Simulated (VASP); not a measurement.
**P: relaxation of cell and atoms with PBE**

Crystal: P.

```
P
1.0
     2.78186    0.00000    0.00000
    -1.39093    2.40916    0.00000
     0.00000    0.00000    9.08555
P
4
Cartesian
  0.0000 0.0000 0.0000
  0.0000 0.0000 4.5428
  0.0000 1.6061 2.2714
  1.3909 0.8031 6.8142
```

```json
{"Program": "VASP 6.6.1", "Task": "relaxation of cell and atoms", "Functional": "PBE", "Potentials or basis": "VASP PAW PBE potentials, release 64 (P)", "Cutoff": "600 eV", "k mesh": "13 × 13 × 4", "Occupations": "fermi-dirac, width 0.1 eV", "Spin": "no spin polarisation", "Dipole correction": "no", "Further INCAR settings": "ALGO = Normal; EDIFF = 1e-07; IBRION = 2; EDIFFG = -0.01; NSW = 80; ISIF = 3"}
```

```yaml
Relaxed_volume: 14.71 Å³/atom
Relaxed_cell: a = 2.630 Å, b = 2.630 Å, c = 9.825 Å, α = 90.00°, β = 90.00°, γ = 120.00°
Space_group_after_relaxing_to_0.05_Å: P6_3/mmc (No. 194)
Energy_gained_by_relaxing: 32.8 meV/atom
Ionic_steps: 17
Pressure_after_relaxing: -0.1 GPa
```

The path:
```
step  energy change (eV)  largest force (eV/Å)  pressure (GPa)  volume (Å³)
   1              0.0000                0.0000           -3.74        60.89
   2             -0.0368                0.0000            0.63        57.81
   3             -0.0370                0.0000            0.32        58.01
   4             -0.0464                0.0000            0.42        57.91
   5             -0.0792                0.0000            0.94        57.57
   6             -0.1087                0.0000            3.55        56.74
   7             -0.1145                0.0000            2.49        57.03
   8             -0.1147                0.0000            2.78        56.95
   9             -0.1195                0.0000            2.47        57.22
  10             -0.1247                0.0000            1.68        57.92
  11             -0.1250                0.0000            1.49        58.09
  12             -0.1278                0.0000            1.06        58.31
  13             -0.1310                0.0000           -0.22        58.97
  14             -0.1311                0.0000           -0.10        58.91
  15             -0.1310                0.0000           -0.13        58.92
  16             -0.1311                0.0000           -0.12        58.90
  17             -0.1311                0.0000           -0.08        58.85
```

Final structure:
```cif
data_structure
_symmetry_space_group_name_H-M 'P 1'
_symmetry_Int_Tables_number 1
_cell_length_a 2.6298
_cell_length_b 2.6298
_cell_length_c 9.8251
_cell_angle_alpha 90.000
_cell_angle_beta 90.000
_cell_angle_gamma 120.000
_cell_volume 58.85
loop_
_atom_site_label
_atom_site_type_symbol
_atom_site_fract_x
_atom_site_fract_y
_atom_site_fract_z
_atom_site_occupancy
P1 P 0.00000 0.00000 0.00000 1
P2 P 0.00000 0.00000 0.50000 1
P3 P 0.33333 0.66667 0.25000 1
P4 P 0.66667 0.33333 0.75000 1
```

Levels at points of the mesh, in eV from the Fermi level:
```tsv
k point	band 7	band 8	band 9	band 10	band 11	band 12	band 13	band 14
(0.00, 0.00, 0.00)	-2.78	4.20	6.63	6.63	7.16	7.16	7.20	7.20
(0.00, 0.00, 0.50)	1.27	1.27	6.78	6.78	6.78	6.78	7.64	7.64
```

It took 4.3 min on 1 thread of Intel(R) Xeon(R) 6975P-C (Granite Rapids), with other jobs on the host, peak memory 0.22 GiB.

Caveat: the bands computed are all filled at some k points, so no gap is given.

Refining the calculation:

There is a warning in the output of the VASP run above:

```
Your highest band is occupied at some k-points! Unless you are
performing a calculation for an insulator or semiconductor, without
unoccupied bands, you have included TOO FEW BANDS!! Please increase
the parameter NBANDS in file INCAR to ensure that the highest band
is unoccupied at all k-points. It is always recommended to include
a few unoccupied bands to accelerate the convergence of
molecular-dynamics runs (even for insulators or semiconductors),
since the presence of unoccupied bands improves wavefunction
prediction and helps to suppress 'band-crossings'.
```

With 14 bands the highest one wasn't always empty. A run without an empty band can't tell whether further states should be occupied, and if they should, its results are off.

So the calculation was run again with this line in the INCAR, and nothing else changed:

```
NBANDS = 20
```

The warning no longer appears.

|  | first run | second run |
| --- | --- | --- |
| relaxed volume per atom (Å³) | 14.71 | 14.71 |
| relaxed length of the first cell vector (Å) | 2.630 | 2.630 |
| relaxed length of the third cell vector (Å) | 9.825 | 9.825 |

Here the values hardly move, which could only be known by checking.

Both runs used VASP 6.6.1, the later one in a build with local bug fixes. The second took 6.9 min on one core of an Intel Xeon 6975P-C, on a shared host.

The run was launched with:

```sh
cat potpaw_PBE.64/P/POTCAR > POTCAR
mpirun -np 1 vasp_std > vasp.out
```
